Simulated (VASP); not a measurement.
Set up this calculation in VASP 6.6.1, as the native input.

```
Task                   : relaxation of cell and atoms
Functional             : PBE
Potentials or basis    : VASP PAW PBE potentials, release 64 (Hf_pv, Sn_d, S)
Cutoff                 : 520 eV
k mesh                 : 7 × 7 × 2
Occupations            : gaussian, width 0.15 eV
Spin                   : no spin polarisation
Further INCAR settings : PREC = Normal; LREAL = Auto; ALGO = Fast; EDIFF = 1e-05; ISYM = 0; IBRION = 2; EDIFFG = -0.03; NSW = 110; ISIF = 3
```

The structure of Hf3SnS4 lies in POSCAR:

```
Hf3SnS4
1.0
    3.6618753300     -0.0247249500      0.0160997000
   -1.8523506100      3.1421934700      0.0128059200
    0.0791155900      0.1183422700     17.5922701700
Hf Sn S
3 1 4
Direct
    0.0098825500      0.0405499000      0.0141941500
    0.5768388100      0.3260178800      0.6215161000
    0.3487806000      0.6822528900      0.3700230900
    0.0007734100      0.9943977500      0.5018288800
    0.6221305500      0.3509174100      0.9224957400
    0.3677410500      0.7057124300      0.0858504700
    0.4169340000      0.7055075500      0.6994040000
    0.6786834200      0.4136338200      0.2811912200
```

The cell was built by a generator and needn't be a form met in nature.

One way to write it, as run:

INCAR

```
  PREC = Normal
  ENCUT = 520
  EDIFF = 1E-5
  ISMEAR = 0
  SIGMA = 0.15
  LREAL = Auto
  LASPH = T
  NELM = 80
  ALGO = Fast
  ISIF = 3
  LWAVE = F
  LCHARG = F
  GGA = PE
  IBRION = 2
  NSW = 110
  EDIFFG = -0.03
  ISYM = 0
  KPAR = 4
```

KPOINTS

```
Automatic mesh
0
Gamma
  7 7 2
```

Potentials or basis: VASP PAW PBE potentials, release 64 (Hf_pv, Sn_d, S).

Run with:

```bash
$ cat potpaw_PBE.64/Hf_pv/POTCAR potpaw_PBE.64/Sn_d/POTCAR potpaw_PBE.64/S/POTCAR > POTCAR
$ mpirun -np 4 vasp_std > vasp.out
```

Results of the run:

```
Relaxed volume                         : 24.73 Å³/atom
Relaxed cell                           : a = 3.614 Å, b = 3.615 Å, c = 17.496 Å, α = 88.82°, β = 91.05°, γ = 120.05°
Space group after relaxing (to 0.05 Å) : Cm (No. 8)
Energy gained by relaxing              : 178.7 meV/atom
Ionic steps                            : 33
Pressure after relaxing                : 0.1 GPa
Largest force after relaxing           : 0.026 eV/Å
Band gap on the k mesh                 : none (metal or under the smearing width)
```

Wall time 8.9 min on 4 MPI ranks on Intel(R) Xeon(R) 6975P-C (Granite Rapids), with other jobs on the host, peak memory 0.38 GiB a rank.

Checking the settings:

There is a warning in the output of the VASP run above:

```
You have a (more or less) 'small supercell' and for smaller cells
it is recommended to use the reciprocal-space projection scheme!
The real-space optimization is not efficient for small cells and it
is also less accurate ...
Therefore, set LREAL=.FALSE. in the INCAR file.
```

LREAL = Auto evaluates the projectors on a real-space grid. That approximation is meant to save time in large cells, and LREAL = .FALSE. avoids its error.

So the calculation was run again with this line in the INCAR, and nothing else changed:

```
LREAL = .FALSE.
```

The warning no longer appears.

|  | first run | second run |
| --- | --- | --- |
| relaxed volume per atom (Å³) | 24.73 | 24.75 |
| relaxed length of the first cell vector (Å) | 3.614 | 3.614 |
| relaxed length of the second cell vector (Å) | 3.615 | 3.614 |
| relaxed length of the third cell vector (Å) | 17.496 | 17.512 |

Here the values hardly move, which could only be known by checking.

Both runs used VASP 6.6.1, the later one in a build with local bug fixes. The second took 68 min on one core of an Intel Xeon Platinum 8375C, on a shared host.
